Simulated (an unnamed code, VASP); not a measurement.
# What PBE and G₀W₀+BSE@PBEsol cost for ScAgSe2

The system is a crystal of composition ScAgSe2. A run at the G₀W₀+BSE@PBEsol level (4 atoms, 3×3×2 k mesh) took 7.9 min in VASP, with 1 MPI rank on an Intel Xeon 6975P-C (Granite Rapids).

Cell: 4 atoms, space group P-3m1, edges of 3.906, 3.906 and 6.610 Å, angles of 90°, 90° and 120°, 21.83 Å³ per atom. Single points, computed with VASP 6.6.1. Settings: no spin polarisation.

| Method | Basis | k mesh | Gap (eV) | Lowest direct exciton (eV) | Pressure (GPa) | Largest force (eV/Å) | Wall time | Hardware | Notes |
| --- | --- | --- | --- | --- | --- | --- | --- | --- | --- |
| PBE | PAW (Ag_GW, Sc_sv_GW, Se_GW), 500 eV | 4×4×2 | 0.62 | – | 0.8 | 0.020 | 13 s | 1 MPI rank, AMD EPYC 9R45 (Zen 5) | also forces and stress |
| r²SCAN | PAW (Ag, Sc_sv, Se), 520 eV | 9×9×5 | 1.10 | – | 0.0 | 0.012 | 16 min | 1 MPI rank, AMD EPYC 7571 | also forces and stress |
| G₀W₀@PBE | PAW (Ag_GW, Sc_sv_GW, Se_GW), 500 eV | 3×3×2 | 1.91 | – | – | – | 9.0 min | 1 MPI rank, Intel Xeon Platinum 8488C (Sapphire Rapids) | 310 bands; screening to 100 eV; PRECFOCK = Fast |
| QSGW@PBE | PAW (Ag_GW, Sc_sv_GW, Se_GW), 450 eV | 3×3×2 | 2.00 | – | – | – | 30 min | 1 MPI rank, Intel Xeon Platinum 8488C (Sapphire Rapids) | 169 bands; screening to 120 eV; 4 iterations; PRECFOCK = Fast |
| evGW₀@PBEsol | PAW (Ag_GW, Sc_sv_GW, Se_GW), 500 eV | 4×4×2 | 2.16 | – | – | – | 22 min | 1 MPI rank, AMD EPYC 9R45 (Zen 5) | 169 bands; screening to 120 eV; 4 iterations; PRECFOCK = Fast |
| G₀W₀+BSE@PBEsol | PAW (Ag_GW, Sc_sv_GW, Se_GW), 450 eV | 3×3×2 | 1.91 | 2.55 | – | – | 7.9 min | 1 MPI rank, Intel Xeon 6975P-C (Granite Rapids) | 277 bands; screening to 120 eV; BSE over 3 filled and 6 empty bands; PRECFOCK = Fast in GW |

No ratio to PBE is drawn for the higher levels, since the runs differ in hardware or settings. The 1.91 eV of G₀W₀@PBE is a quasiparticle gap; its starting point has 0.80 eV. The exciton of G₀W₀+BSE@PBEsol is to be compared with that run's direct quasiparticle gap of 2.80 eV. The time of r²SCAN includes a first step with PBE, which took 2.2 min. Of the 7.9 min for G₀W₀+BSE@PBEsol, the GW step itself took 4.7 min and the BSE step took 8.3 s. A busy host probably lengthened the run of G₀W₀+BSE@PBEsol.

Another cell: 4 atoms, space group P-3m1, edges of 3.896, 3.896 and 6.627 Å, angles of 90°, 90° and 120°, 21.78 Å³ per atom. Single points with forces and stress, computed with the unnamed code. Settings: no spin polarisation.

| Method | Basis | k mesh | Gap (eV) | Pressure (GPa) | Largest force (eV/Å) | Hardware | Notes |
| --- | --- | --- | --- | --- | --- | --- | --- |
| PBE | PAW, 420 eV | 12×12×4 | 0.63 | 0.9 | 0.062 | 2 threads, Arm Neoverse V2 | also bands on a path |
| r²SCAN | PAW, 500 eV | 6×6×4 | 0.98 | 0.0 | 0.005 | 2 threads, Arm Neoverse V1 |  |
| PBE0 | PAW, 420 eV | 6×6×4 | 2.16 | 0.3 | 0.127 | 2 threads, Arm Neoverse V2 | also bands on a path |

No ratio to PBE is drawn for r²SCAN or PBE0, since the runs differ in hardware or settings.

Starting cell: 4 atoms, space group P-3m1, edges of 3.906, 3.906 and 6.610 Å, angles of 90°, 90° and 120°, 21.83 Å³ per atom. Relaxations of cell and atoms, computed with the unnamed code. Settings: no spin polarisation.

| Method | Basis | k mesh | Relaxed volume (Å³/atom) | Gap (eV) | Hardware | Notes |
| --- | --- | --- | --- | --- | --- | --- |
| PBEsol | PAW, 420 eV | 12×12×6 | 20.77 | 0.40 | 4 threads, Arm Neoverse V1 |  |
| r²SCAN | PAW, 500 eV | 10×10×6 | 21.78 | 0.98 | 1 thread, Arm Neoverse V2 | also fields on a grid |

Each step of the G₀W₀+BSE@PBEsol run was launched with `mpirun -np 1 vasp_std > vasp.out`.

Each time is the wall time of a single run on a shared host, where other jobs can slow it. The unnamed code was a development build of December 2026. Gaps are read on the k mesh, which can miss the band edges. The results hold for the settings shown, and need not be converged.

A second look at the settings:

There is a warning in the output of some of the VASP runs behind these results:

```
Automatic setting of frequency mesh for GW failed. Frequency mesh
properly not suitable for determining QP energies. Consider
increasing number of kpoints.
```

The frequency grid is too coarse. The warning speaks of k-points, but it appears when OMEGAMAX/NOMEGA is more than about half the Kohn–Sham gap, and a denser frequency grid ends it on the same k mesh.

The runs in the next table were repeated with the change shown and all else as before, and then once more to test whether that is enough. The warning no longer appears. Rows with the same label are different runs. No other runs are compared here.

| run | change | quantity | first run | second run | third run |
| --- | --- | --- | --- | --- | --- |
| ScAgSe2, PBEsol, 4×4×2 mesh | NOMEGA 64 → 128, OMEGAMAX default → 30, then NOMEGA 224 | quasiparticle gap (eV) | 2.16 | 2.00 | 1.93 |
| ScAgSe2, PBE, 3×3×2 mesh | NOMEGA 48 → 96, OMEGAMAX default → 30, then NOMEGA 192 | quasiparticle gap (eV) | 2.00 | 1.89 | 1.83 |
| ScAgSe2, PBE, 3×3×2 mesh | NOMEGA 64 → 96, OMEGAMAX default → 30, then NOMEGA 192 | quasiparticle gap (eV) | 1.91 | 1.82 | 1.78 |

The first change moves the values by up to 0.16 eV, and the next by up to 0.07 eV, which is a guide to the uncertainty that this setting still leaves. The k mesh, the bands and the response cutoff are unchanged, so this says nothing about their convergence.

All runs used VASP 6.6.1, the later ones in a build with local bug fixes that don't change this comparison. The second runs took 17 min to 45 min each on one core of an Intel Xeon, on a shared host.

Launch command of one of the unnamed-code runs: `dft run input.yaml --threads 2 --pin off --max-ram 2211MiB --backend cpu --events-out ev --progress --plain --runs-dir out`
